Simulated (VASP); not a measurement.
**G0W0 gap of MoS2 against strain**

Wanted: the deformation potential of the gap of MoS2, from G0W0. The cell has space group P6_3/mmc. The start is a cell from a database of measured crystal structures.

Main program and level: VASP 6.6.1; PBE, no spin polarisation; plane waves and PAW (Mo_sv, S), in the first sound run; inputs show where later runs differ.

Report form: the programs' logs are mostly left out.

The database entry behind the starting cell differs from later determinations by our own check (about 0.3 % long), so it need not match the best structure at ambient conditions.

## 1. The structure

It takes space group P6_3/mmc (No. 194, hexagonal). The conventional cell has a = 3.169 Å, b = 3.169 Å, c = 12.324 Å, α = 90.00°, β = 90.00°, γ = 120.00°. Nearest to Mo lie 6 S at 2.41 Å. Nearest to S lie 3 Mo at 2.41 Å. Farther neighbours and most contacts between anions are not listed.

## 2. Relaxation

The atoms are relaxed first inside the given cell, which is kept (ISIF = 2), since band edges depend on the positions.

The input, INCAR:

```
SYSTEM = MoS2
PREC = Accurate
ENCUT = 400
EDIFF = 1E-06
NELM = 100
ISMEAR = 0
SIGMA = 0.05
LREAL = .FALSE.
ALGO = Normal
GGA = PE
NBANDS = 32
LASPH = .TRUE.
LWAVE = .FALSE.
LCHARG = .FALSE.
KPAR = 8
IBRION = 2
NSW = 60
ISIF = 2
EDIFFG = -0.01
```

The input, POSCAR:

```
MoS2
1.0
    3.1690000000      0.0000000000      0.0000000000
   -1.5845000000      2.7444345046      0.0000000000
    0.0000000000      0.0000000000     12.3240000000
Mo S
2 4
Direct
    0.6666666667      0.3333333333      0.7500000000
    0.3333333333      0.6666666667      0.2500000000
    0.6666666667      0.3333333333      0.3770000000
    0.3333333333      0.6666666667      0.8770000000
    0.6666666667      0.3333333333      0.1230000000
    0.3333333333      0.6666666667      0.6230000000
```

The input, KPOINTS:

```
Automatic mesh
0
Gamma
7 7 2
0 0 0
```

PAW data sets: Mo_sv and S (PBE family, release 64).

Launch:

```sh
> mpirun -np 8 vasp_std
```

Run time: 6.8 s. Hardware: 8 MPI ranks of Intel Xeon 6975P-C (Granite Rapids), shared host; peak memory 1.9 GiB; 50 s of CPU time.

The run keeps the 24 symmetry operations of its start, so it cannot find a distortion of lower symmetry.

Hardly anything moved in the relaxation; the energy changed by under 0.2 meV an atom.

Numbers from this step:

```yaml
free_energy_toten: -43.61 eV
fermi_energy: 7.764 eV
pressure: 1.927 GPa
```

At PBE, with these data sets, the largest force is down to 0.0049 eV/Å.

## 3. Ground state

This step: PBE, no spin polarisation; plane waves and PAW (Mo_sv_GW, S_GW) (VASP 6.6.1).

The orbitals come from a self-consistent PBE run with a tight EDIFF and a narrow smearing. KPOINTS_OPT adds the bands along a path, which shows whether the mesh holds the band edges.

The input, INCAR:

```
SYSTEM = MoS2
PREC = Accurate
ENCUT = 370
EDIFF = 1E-08
NELM = 100
ISMEAR = 0
SIGMA = 0.01
LREAL = .FALSE.
ALGO = Normal
GGA = PE
NBANDS = 32
LASPH = .TRUE.
LORBIT = 11
LWAVE = .TRUE.
LCHARG = .FALSE.
KPAR = 4
```

The input, POSCAR:

```
MoS2
1.0
    3.1690000000      0.0000000000      0.0000000000
   -1.5845000000      2.7444345046      0.0000000000
    0.0000000000      0.0000000000     12.3240000000
Mo S
2 4
Direct
    0.6666666667      0.3333333333      0.7500000000
    0.3333333333      0.6666666667      0.2500000000
    0.6666666667      0.3333333333      0.3767056880
    0.3333333333      0.6666666667      0.8767056880
    0.6666666667      0.3333333333      0.1232943120
    0.3333333333      0.6666666667      0.6232943120
```

The input, KPOINTS:

```
Automatic mesh
0
Gamma
6 6 1
0 0 0
```

The input, KPOINTS_OPT:

```
Line mode
12
Line-mode
Reciprocal
  0.00000000   0.00000000   0.00000000 GAMMA
  0.50000000   0.00000000   0.00000000 M

  0.50000000   0.00000000   0.00000000 M
  0.33333333   0.33333333   0.00000000 K

  0.33333333   0.33333333   0.00000000 K
  0.00000000   0.00000000   0.00000000 GAMMA

  0.00000000   0.00000000   0.00000000 GAMMA
  0.00000000   0.00000000   0.50000000 A

  0.00000000   0.00000000   0.50000000 A
  0.50000000   0.00000000   0.50000000 L

  0.50000000   0.00000000   0.50000000 L
  0.33333333   0.33333333   0.50000000 H

  0.33333333   0.33333333   0.50000000 H
  0.00000000   0.00000000   0.50000000 A

  0.50000000   0.00000000   0.50000000 L
  0.50000000   0.00000000   0.00000000 M

  0.33333333   0.33333333   0.00000000 K
  0.33333333   0.33333333   0.50000000 H
```

PAW data sets: Mo_sv_GW and S_GW (PBE family, release 64).

Launch:

```sh
> mpirun -np 8 vasp_std
```

The job ended after 24 s (8 MPI ranks; peak memory 1.6 GiB).

This step gave:

```
free energy (TOTEN)               : -45.08 eV
Fermi energy                      : 7.555 eV
pressure                          : 2.453 GPa
least gap on mesh and path        : 0.8779 eV
least direct gap on mesh and path : 1.649 eV
```

The highest empty bands on the path are converged less tightly, to about 0.1 eV. Electronic bands along the path, in eV, zero at the valence-band top; v1 is the highest filled band, c1 the lowest empty one:

| point | v4 | v3 | v2 | v1 | c1 | c2 | c3 | c4 |
| --- | --- | --- | --- | --- | --- | --- | --- | --- |
| Γ | -2.16 | -1.19 | -1.15 | 0.00 | 2.09 | 2.09 | 2.12 | 2.15 |
| 0.45 of the way | -2.23 | -1.48 | -1.37 | -1.25 | 1.23 | 1.65 | 1.86 | 1.98 |
| M | -1.75 | -1.56 | -1.41 | -1.29 | 1.58 | 1.63 | 1.99 | 2.24 |
| 0.45 of the way | -2.75 | -2.34 | -1.13 | -0.95 | 1.47 | 1.59 | 2.22 | 2.42 |
| K | -2.70 | -2.70 | -0.78 | -0.62 | 1.03 | 1.03 | 1.85 | 2.83 |
| 0.45 of the way | -1.83 | -1.75 | -1.51 | -1.49 | 0.88 | 1.65 | 1.76 | 1.85 |
| Γ | -2.16 | -1.19 | -1.15 | 0.00 | 2.09 | 2.09 | 2.12 | 2.12 |
| 0.55 of the way | -2.17 | -1.91 | -0.59 | -0.08 | 2.09 | 2.09 | 2.10 | 2.11 |
| A | -2.18 | -2.18 | -0.27 | -0.27 | 2.09 | 2.09 | 2.10 | 2.14 |
| 0.55 of the way | -2.15 | -2.15 | -1.50 | -1.50 | 1.57 | 1.57 | 1.63 | 1.63 |
| L | -1.65 | -1.65 | -1.34 | -1.34 | 1.60 | 1.60 | 2.13 | 2.13 |
| 0.45 of the way | -2.58 | -2.58 | -1.03 | -1.03 | 1.53 | 1.53 | 2.29 | 2.29 |
| H | -2.87 | -2.87 | -0.71 | -0.71 | 1.03 | 1.03 | 2.31 | 2.31 |
| 0.55 of the way | -1.70 | -1.70 | -1.41 | -1.41 | 1.26 | 1.26 | 1.79 | 1.79 |
| A | -2.18 | -2.18 | -0.27 | -0.27 | 2.09 | 2.09 | 2.10 | 2.12 |
| jump to L | -1.65 | -1.65 | -1.34 | -1.34 | 1.60 | 1.60 | 2.13 | 2.13 |
| 0.45 of the way | -1.72 | -1.59 | -1.38 | -1.30 | 1.59 | 1.62 | 2.04 | 2.21 |
| M | -1.75 | -1.56 | -1.41 | -1.29 | 1.58 | 1.63 | 1.99 | 2.24 |
| jump to K | -2.70 | -2.70 | -0.78 | -0.62 | 1.03 | 1.03 | 1.85 | 2.83 |
| 0.45 of the way | -2.76 | -2.76 | -0.77 | -0.65 | 1.03 | 1.03 | 1.96 | 2.71 |
| H | -2.87 | -2.87 | -0.71 | -0.71 | 1.03 | 1.03 | 2.31 | 2.31 |

Of the projections kept (Mo, S), the largest for each band there; the rest of the weight can lie on other orbitals:

| point | v4 | v3 | v2 | v1 | c1 | c2 | c3 | c4 |
| --- | --- | --- | --- | --- | --- | --- | --- | --- |
| Γ | Mo 0.56 | S 0.95 | Mo 0.80 | Mo 0.65 | S 0.54 | S 0.54 | S 0.56 | S 0.57 |
| M | S 0.86 | S 0.85 | Mo 0.57 | Mo 0.66 | Mo 0.95 | Mo 0.94 | Mo 0.90 | Mo 0.89 |
| K | S 0.71 | S 0.71 | Mo 0.83 | Mo 0.80 | Mo 0.90 | Mo 0.90 | Mo 0.70 | Mo 0.76 |
| Γ | Mo 0.56 | S 0.95 | Mo 0.80 | Mo 0.65 | S 0.54 | S 0.54 | S 0.56 | S 0.56 |
| A | Mo 0.55 | Mo 0.55 | Mo 0.59 | Mo 0.59 | S 0.55 | S 0.55 | S 0.55 | S 0.56 |
| L | S 0.86 | S 0.86 | Mo 0.62 | Mo 0.62 | Mo 0.95 | Mo 0.95 | Mo 0.89 | Mo 0.89 |

The cell has a gap of 0.878 eV on mesh and path and a pressure of +2.5 GPa, which holds the misfit of the given cell and coordinates with this functional, and any error of cutoff, mesh and data sets. Spin-orbit coupling is left out, which can shift or reorder these edges.

## 4. Empty bands

ALGO = Exact makes the empty bands from the converged ground state in one step. LOPTICS writes the k-derivatives of the orbitals (WAVEDER), which give the long-wavelength limit of the screening.

The input, INCAR:

```
SYSTEM = MoS2
PREC = Accurate
ENCUT = 370
ISMEAR = 0
SIGMA = 0.01
LREAL = .FALSE.
GGA = PE
NBANDS = 320
LASPH = .TRUE.
ALGO = Exact
NELM = 1
LWAVE = .TRUE.
LCHARG = .FALSE.
LOPTICS = .TRUE.
NEDOS = 1000
CSHIFT = 0.1
```

POSCAR is that of step 3.

KPOINTS is that of step 3.

Launch:

```sh
> mpirun -np 8 vasp_std
```

The job ended after 11 s (8 MPI ranks; peak memory 1.7 GiB; 87 s of CPU time).

The gap is read at the computed k points alone, so it is an upper bound if they miss the band edges.

A gap read on the k-mesh alone can miss the band edges.

This step gave:

```
gap on the k-mesh              : 0.8873 eV
least direct gap on the k-mesh : 1.649 eV
```

WAVECAR now holds 320 bands for 52 electrons. Its independent-particle dielectric tensor has xx, yy, zz = 16.7, 16.7, 10.6 on this mesh, which isn't tested for convergence in mesh or bands and lacks local fields.

## 5. G0W0

This step: G0W0 on PBE, no spin polarisation; plane waves and PAW (Mo_sv_GW, S_GW) (VASP 6.6.1).

G0W0 keeps orbitals and screening fixed and shifts each of the lowest NBANDSGW levels once.

The input, INCAR:

```
SYSTEM = MoS2
PREC = Accurate
ENCUT = 370
ISMEAR = 0
SIGMA = 0.01
LREAL = .FALSE.
GGA = PE
NBANDS = 320
LASPH = .TRUE.
ALGO = EVGW0
NELMGW = 1
ENCUTGW = 120
NOMEGA = 48
PRECFOCK = Fast
NBANDSGW = 40
LWAVE = .FALSE.
LCHARG = .FALSE.
```

POSCAR is that of step 4.

KPOINTS is that of step 4.

Launch:

```sh
> mpirun -np 8 vasp_std
```

Wall time 2.4 min (8 MPI ranks); peak memory 2.4 GiB; 19 min of CPU time.

This step gave:

| Item | Value |
| --- | --- |
| quasiparticle gap on the mesh | 1.344 eV |
| smallest direct quasiparticle gap on the mesh | 2.195 eV |
| gap of the starting orbitals on the mesh | 0.8873 eV |

GW takes the gap from 0.887 to 1.344 eV. Spin-orbit coupling is left out. The value holds for 320 bands, ENCUTGW = 120 eV and this mesh, and isn't shown to be converged in them. VASP warns that the automatic setting of its frequency mesh failed and advises more k points, so the value is in doubt.

## 6. Ground state of a strained cell, scale 0.98

This step: PBE, no spin polarisation; plane waves and PAW (Mo_sv_GW, S_GW) (VASP 6.6.1).

The two in-plane lattice vectors are scaled by 0.98, at the same cutoff, mesh and band count, and the chain is run again.

The input, INCAR:

```
SYSTEM = MoS2
PREC = Accurate
ENCUT = 370
EDIFF = 1E-08
NELM = 100
ISMEAR = 0
SIGMA = 0.01
LREAL = .FALSE.
ALGO = Normal
GGA = PE
NBANDS = 32
LASPH = .TRUE.
LORBIT = 11
LWAVE = .TRUE.
LCHARG = .FALSE.
KPAR = 4
```

Edit POSCAR of step 5 so:

```diff
@@ -2,4 +2,4 @@
 1.0
-    3.1690000000      0.0000000000      0.0000000000
-   -1.5845000000      2.7444345046      0.0000000000
+    3.1056200000      0.0000000000      0.0000000000
+   -1.5528100000      2.6895458145      0.0000000000
     0.0000000000      0.0000000000     12.3240000000
```

KPOINTS is that of step 5.

Launch:

```sh
> mpirun -np 8 vasp_std
```

It took 7 s on 8 MPI ranks; peak memory 1.3 GiB.

Numbers from this step:

- free energy (TOTEN): -44.92 eV
- Fermi energy: 8.004 eV
- pressure: 9.020 GPa
- gap on the k-mesh: 0.9336 eV
- least direct gap on the k-mesh: 1.848 eV

The run ends at a pressure of 9.02 GPa, with forces up to 0.45 eV/Å.

## 7. Empty bands, scale 0.98

The empty bands are made again, for the run that follows.

The input, INCAR:

```
SYSTEM = MoS2
PREC = Accurate
ENCUT = 370
ISMEAR = 0
SIGMA = 0.01
LREAL = .FALSE.
GGA = PE
NBANDS = 320
LASPH = .TRUE.
ALGO = Exact
NELM = 1
LWAVE = .TRUE.
LCHARG = .FALSE.
LOPTICS = .TRUE.
NEDOS = 1000
CSHIFT = 0.1
```

POSCAR is that of step 6.

KPOINTS is that of step 6.

Launch:

```sh
> mpirun -np 8 vasp_std
```

It took 12 s on 8 MPI ranks; peak memory 1.8 GiB.

## 8. G0W0, scale 0.98

This step: G0W0 on PBE, no spin polarisation; plane waves and PAW (Mo_sv_GW, S_GW) (VASP 6.6.1).

G0W0 on the strained cell, with unchanged settings.

The input, INCAR:

```
SYSTEM = MoS2
PREC = Accurate
ENCUT = 370
ISMEAR = 0
SIGMA = 0.01
LREAL = .FALSE.
GGA = PE
NBANDS = 320
LASPH = .TRUE.
ALGO = EVGW0
NELMGW = 1
ENCUTGW = 120
NOMEGA = 48
PRECFOCK = Fast
NBANDSGW = 40
LWAVE = .FALSE.
LCHARG = .FALSE.
```

POSCAR is that of step 7.

KPOINTS is that of step 7.

Launch:

```sh
> mpirun -np 8 vasp_std
```

It took 2.1 min on 8 MPI ranks; peak memory 2.4 GiB; 17 min of CPU time.

The gap is now 1.392 eV, +48 meV against the unstrained cell. Spin-orbit coupling is left out. VASP warns that the automatic setting of its frequency mesh failed and advises more k points, so the value is in doubt.

## 9. Ground state of a strained cell, scale 0.99

This step: PBE, no spin polarisation; plane waves and PAW (Mo_sv_GW, S_GW) (VASP 6.6.1).

The two in-plane lattice vectors are scaled by 0.99, at the same cutoff, mesh and band count, and the chain is run again.

The input, INCAR:

```
SYSTEM = MoS2
PREC = Accurate
ENCUT = 370
EDIFF = 1E-08
NELM = 100
ISMEAR = 0
SIGMA = 0.01
LREAL = .FALSE.
ALGO = Normal
GGA = PE
NBANDS = 32
LASPH = .TRUE.
LORBIT = 11
LWAVE = .TRUE.
LCHARG = .FALSE.
KPAR = 4
```

Edit POSCAR of step 8 so:

```diff
@@ -2,4 +2,4 @@
 1.0
-    3.1056200000      0.0000000000      0.0000000000
-   -1.5528100000      2.6895458145      0.0000000000
+    3.1373100000      0.0000000000      0.0000000000
+   -1.5686550000      2.7169901596      0.0000000000
     0.0000000000      0.0000000000     12.3240000000
```

KPOINTS is that of step 8.

Launch:

```sh
> mpirun -np 8 vasp_std
```

Elapsed: 7.6 s, on 8 MPI ranks; peak memory 1.4 GiB.

The run ends at a pressure of 5.59 GPa, with forces up to 0.22 eV/Å.

## 10. Empty bands, scale 0.99

The input, INCAR:

```
SYSTEM = MoS2
PREC = Accurate
ENCUT = 370
ISMEAR = 0
SIGMA = 0.01
LREAL = .FALSE.
GGA = PE
NBANDS = 320
LASPH = .TRUE.
ALGO = Exact
NELM = 1
LWAVE = .TRUE.
LCHARG = .FALSE.
LOPTICS = .TRUE.
NEDOS = 1000
CSHIFT = 0.1
```

POSCAR is that of step 9.

KPOINTS is that of step 9.

Launch:

```sh
> mpirun -np 8 vasp_std
```

The job ended after 12 s (8 MPI ranks; peak memory 1.7 GiB).

## 11. G0W0, scale 0.99

This step: G0W0 on PBE, no spin polarisation; plane waves and PAW (Mo_sv_GW, S_GW) (VASP 6.6.1).

The input, INCAR:

```
SYSTEM = MoS2
PREC = Accurate
ENCUT = 370
ISMEAR = 0
SIGMA = 0.01
LREAL = .FALSE.
GGA = PE
NBANDS = 320
LASPH = .TRUE.
ALGO = EVGW0
NELMGW = 1
ENCUTGW = 120
NOMEGA = 48
PRECFOCK = Fast
NBANDSGW = 40
LWAVE = .FALSE.
LCHARG = .FALSE.
```

POSCAR is that of step 10.

KPOINTS is that of step 10.

Launch:

```sh
> mpirun -np 8 vasp_std
```

Elapsed: 2.2 min, on 8 MPI ranks; peak memory 2.5 GiB; 17 min of CPU time.

The gap is now 1.366 eV, +22 meV against the unstrained cell. Spin-orbit coupling is left out. VASP warns that the automatic setting of its frequency mesh failed and advises more k points, so the value is in doubt.

## 12. Ground state of a strained cell, scale 1.01

This step: PBE, no spin polarisation; plane waves and PAW (Mo_sv_GW, S_GW) (VASP 6.6.1).

The two in-plane lattice vectors are scaled by 1.01, at the same cutoff, mesh and band count, and the chain is run again.

The input, INCAR:

```
SYSTEM = MoS2
PREC = Accurate
ENCUT = 370
EDIFF = 1E-08
NELM = 100
ISMEAR = 0
SIGMA = 0.01
LREAL = .FALSE.
ALGO = Normal
GGA = PE
NBANDS = 32
LASPH = .TRUE.
LORBIT = 11
LWAVE = .TRUE.
LCHARG = .FALSE.
KPAR = 4
```

Edit POSCAR of step 11 so:

```diff
@@ -2,4 +2,4 @@
 1.0
-    3.1373100000      0.0000000000      0.0000000000
-   -1.5686550000      2.7169901596      0.0000000000
+    3.2006900000      0.0000000000      0.0000000000
+   -1.6003450000      2.7718788496      0.0000000000
     0.0000000000      0.0000000000     12.3240000000
```

KPOINTS is that of step 11.

Launch:

```sh
> mpirun -np 8 vasp_std
```

Elapsed: 5.4 s, on 8 MPI ranks; peak memory 1.3 GiB.

The run ends at a pressure of -0.38 GPa, with forces up to 0.18 eV/Å.

## 13. Empty bands, scale 1.01

The input, INCAR:

```
SYSTEM = MoS2
PREC = Accurate
ENCUT = 370
ISMEAR = 0
SIGMA = 0.01
LREAL = .FALSE.
GGA = PE
NBANDS = 320
LASPH = .TRUE.
ALGO = Exact
NELM = 1
LWAVE = .TRUE.
LCHARG = .FALSE.
LOPTICS = .TRUE.
NEDOS = 1000
CSHIFT = 0.1
```

POSCAR is that of step 12.

KPOINTS is that of step 12.

Launch:

```sh
> mpirun -np 8 vasp_std
```

The job ended after 11 s (8 MPI ranks; peak memory 1.7 GiB; 81 s of CPU time).

## A fault in the set-up: too few frequencies

Before these numbers are used, one warning in the log of the run of step 5 needs an answer:

```text
 -----------------------------------------------------------------------------
|                                                                             |
|           W    W    AA    RRRRR   N    N  II  N    N   GGGG   !!!           |
|           W    W   A  A   R    R  NN   N  II  NN   N  G    G  !!!           |
|           W    W  A    A  R    R  N N  N  II  N N  N  G       !!!           |
|           W WW W  AAAAAA  RRRRR   N  N N  II  N  N N  G  GGG   !            |
|           WW  WW  A    A  R   R   N   NN  II  N   NN  G    G                |
|           W    W  A    A  R    R  N    N  II  N    N   GGGG   !!!           |
|                                                                             |
|     Automatic setting of frequency mesh for GW failed. Frequency mesh       |
|     properly not suitable for determining QP energies. Consider             |
|     increasing number of kpoints.                                           |
|                                                                             |
 -----------------------------------------------------------------------------
```

With NOMEGA = 48 and the range left to VASP, the grid reaches 384 eV, and near 10 eV its points lie 0.79 eV apart. Its first step, 0.93 eV, is too large beside a starting gap of 0.89 eV. The warning suggests more k points, but the grid itself can be refined on the same mesh. Unless CSHIFT is set, fewer frequencies also mean a wider broadening of the response, and a wide broadening shifts the quasiparticle levels.

The rerun takes more frequencies, sets the end of the grid's dense part (OMEGAMAX), and fixes CSHIFT so that grid and broadening can be tested one at a time. After a fresh ground state and empty bands, the GW step runs with these changes:

```diff
-NOMEGA = 48
+NOMEGA = 384
+MAXMEM = 1400
+OMEGAMAX = 30
+CSHIFT = 0.2
```

MAXMEM only caps each rank's memory. Started by `mpirun -np 8 vasp_std`, it gives these band edges in OUTCAR:

```text
 k-point   1 :       0.0000    0.0000    0.0000
  band No.  KS-energies  QP-energies   sigma(KS)   V_xc(KS)     V^pw_x(r,r')   Z            occupation Imag(sigma)
    ...
     26       7.4758       7.5217     -16.2191     -16.2811     -16.8138       0.7383       2.0000       0.0185
    ...
 k-point   5 :       0.1667    0.1667    0.0000
  band No.  KS-energies  QP-energies   sigma(KS)   V_xc(KS)     V^pw_x(r,r')   Z            occupation Imag(sigma)
    ...
     27       8.3631       8.7376     -14.5081     -15.0110     -10.7570       0.7448       0.0000      -0.0381
```

One finer run alone wouldn't show convergence, so it is part of a series:

| run | NOMEGA | OMEGAMAX (eV) | CSHIFT (eV) | spacing near 10 eV (eV) | grid warning | gap (eV) | wall time |
| --- | --- | --- | --- | --- | --- | --- | --- |
| first run | 48 | default | default | 0.79 | yes | 1.344 | 2.4 min |
| the same again | 48 | default | default | 0.79 | yes | 1.344 | 3 min |
| test | 192 | 30 | 0.4 | 0.31 | no | 1.228 | 3.4 min |
| test | 192 | 30 | 0.2 | 0.31 | no | 1.218 | 4.2 min |
| rerun | 384 | 30 | 0.2 | 0.15 | no | 1.216 | 5 min |

Doubling the grid from 192 to 384 points moves the gap by 2 meV, and the warning is gone. Halving the broadening from 0.4 to 0.2 eV moves it by 10 meV. So the frequency integration is now good to about 0.02 eV. The first run was on 8 MPI ranks of Intel Xeon 6975P-C (Granite Rapids), shared host. The new runs used another build of VASP 6.6.1, on 8 MPI ranks of AMD EPYC (Zen 4) in a virtual machine, shared host.

Each of these GW runs was repeated in this way:

| run | first gap (eV) | rerun (eV) | change (eV) | direct gap (eV) | NOMEGA | last doubling (eV) | wall time, on various hosts |
| --- | --- | --- | --- | --- | --- | --- | --- |
| G0W0 on PBE, first cell vector 3.169 Å (step 5) | 1.344 | 1.216 | -0.128 | 2.195 → 2.075 | 48 → 384 | -0.002 | 2.4 min (8 ranks) → 5 min (8 ranks) |
| G0W0 on PBE, first cell vector 3.106 Å (step 8) | 1.392 | 1.274 | -0.119 | 2.416 → 2.301 | 48 → 384 | -0.001 | 2.1 min (8 ranks) → 4.5 min (8 ranks) |
| G0W0 on PBE, first cell vector 3.137 Å (step 11) | 1.366 | 1.243 | -0.123 | 2.303 → 2.185 | 48 → 384 | -0.001 | 2.2 min (8 ranks) → 4.8 min (8 ranks) |

The coarse grids put every gap too high, by 0.12 to 0.13 eV. The reruns' values replace them. Differences between these gaps change by up to 0.010 eV. Anything else that rests on VASP's first quasiparticle levels still carries the first grid's error. Convergence in the bands, the response cutoff and the k mesh is a separate matter, which this test doesn't settle.

[end of part 1 of 2]

[Lines on the potential files, build, host, timing and source positions are cut from VASP's logs without a mark.]

[Logs are printed without paths, hosts, clocks, repeated set-up lines and the standing remarks that a program may print on its own settings, such as how far it seeks lower states.]

[Hosts, paths, dates, database ids (printed as entryN), source tags and the programs' standing remarks are cut or masked in the printed files.]

[Pressures printed for these runs are not shown converged in the cutoff: they can be off by several GPa and have the wrong sign.]

[In band tables of VASP the shares of atoms and orbitals are scaled to a sum of 1 inside the atoms' spheres.]
